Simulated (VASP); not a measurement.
Input of a VASP 6.6.1 run:

File INCAR:

```
SYSTEM = HfZrSe3
ALGO     = Fast           ! electronic algorithm
EDIFF    = 1E-4           ! SCF threshold, eV
EDIFFG   = -0.08          ! ionic threshold
ENCUT    = 520            ! plane-wave cutoff, eV
GGA      = PE             ! functional
IBRION   = 2              ! ionic algorithm
ISIF     = 3              ! what is computed and relaxed
ISMEAR   = 0              ! smearing method
KPAR     = 2            
LASPH    = .True.         ! aspherical terms in the spheres
LCHARG   = .False.        ! write CHGCAR
LREAL    = .False.        ! projectors in reciprocal space
LWAVE    = .False.        ! write WAVECAR
NELM     = 60             ! most SCF steps
NSW      = 24             ! ionic steps
PREC     = Normal         ! precision mode
SIGMA    = 0.15           ! smearing width, eV
```

The input KPOINTS:

```
k-points
0
Gamma
  3 3 3
  0 0 0
```

POSCAR

```
HfZrSe3
1.0
    4.9278757400      0.0000000000      0.0000000000
    0.0000000000      4.9278757400      0.0000000000
    0.0000000000      0.0000000000      4.9278757400
Zr Hf Se
1 1 3
Direct
    0.0000000000      0.0000000000      0.0000000000
    0.5000000000      0.5000000000      0.5000000000
    0.5000000000      0.5000000000      0.0000000000
    0.5000000000      0.0000000000      0.5000000000
    0.0000000000      0.5000000000      0.5000000000
```

Potentials or basis: VASP PAW PBE potentials, release 64 (Zr_sv, Hf_pv, Se).

Command:

```sh
$ cat potpaw_PBE.64/Zr_sv/POTCAR potpaw_PBE.64/Hf_pv/POTCAR potpaw_PBE.64/Se/POTCAR > POTCAR
$ mpirun -np 2 vasp_std > vasp.out
```

Q: Estimate the relaxed cell.

A: a = 5.081 Å, b = 5.081 Å, c = 5.081 Å, α = 90.00°, β = 90.00°, γ = 90.00°.

Q: What does it give for the space group after relaxing (to 0.05 Å)?

A: Pm-3m (No. 221).

Q: Estimate the relaxed volume.

A: 26.24 Å³/atom.

Step by step:
```csv
step,energy change (eV),largest force (eV/Å),pressure (GPa),volume (Å³)
1,0.0000,0.0000,8.23,119.67
2,-0.0712,0.0000,-5.43,142.24
3,-0.2660,0.0000,-0.14,131.19
```

Caveat: the k mesh is coarse (spacing up to 0.43 Å⁻¹), so the values aren't converged; the relaxation stopped at a loose force limit of 0.08 eV/Å, so its end isn't a converged minimum. The run has no spin-orbit coupling, so splittings on Hf are missing.

The PBE cell relaxation behind this (5 atoms in its input) took 28 s of wall time on 2 MPI ranks of Intel Xeon Platinum 8488C (Sapphire Rapids). The host was shared with other jobs.

Checking the settings:

There is a warning in the output of the VASP run above:

```
Your highest band is occupied at some k-points! Unless you are
performing a calculation for an insulator or semiconductor, without
unoccupied bands, you have included TOO FEW BANDS!! Please increase
the parameter NBANDS in file INCAR to ensure that the highest band
is unoccupied at all k-points. It is always recommended to include
a few unoccupied bands to accelerate the convergence of
molecular-dynamics runs (even for insulators or semiconductors),
since the presence of unoccupied bands improves wavefunction
prediction and helps to suppress 'band-crossings'.
```

With 24 bands the highest one wasn't always empty. A run without an empty band can't tell whether further states should be occupied, and if they should, its results are off.

The run was repeated with this line in the INCAR, all else as before:

```
NBANDS = 34
```

The warning no longer appears.

|  | first run | second run |
| --- | --- | --- |
| energy per atom, σ → 0 (eV) | -6.0743 | -6.0808 |
| relaxed length of the first cell vector (Å) | 5.081 | 5.078 |

With the change the energy per atom falls by 0.0065 eV. As far as this setting goes, the second run's values are the better ones. But the second run ends far from its input cell, whose plane waves it kept, so it should be relaxed again from there. The other settings and the input cell are as before, and weren't tested.

Both runs used VASP 6.6.1, the later one in a build with local bug fixes that don't change this comparison. The second took 21 s on one core of an Intel Xeon 6975P-C, on a shared host.
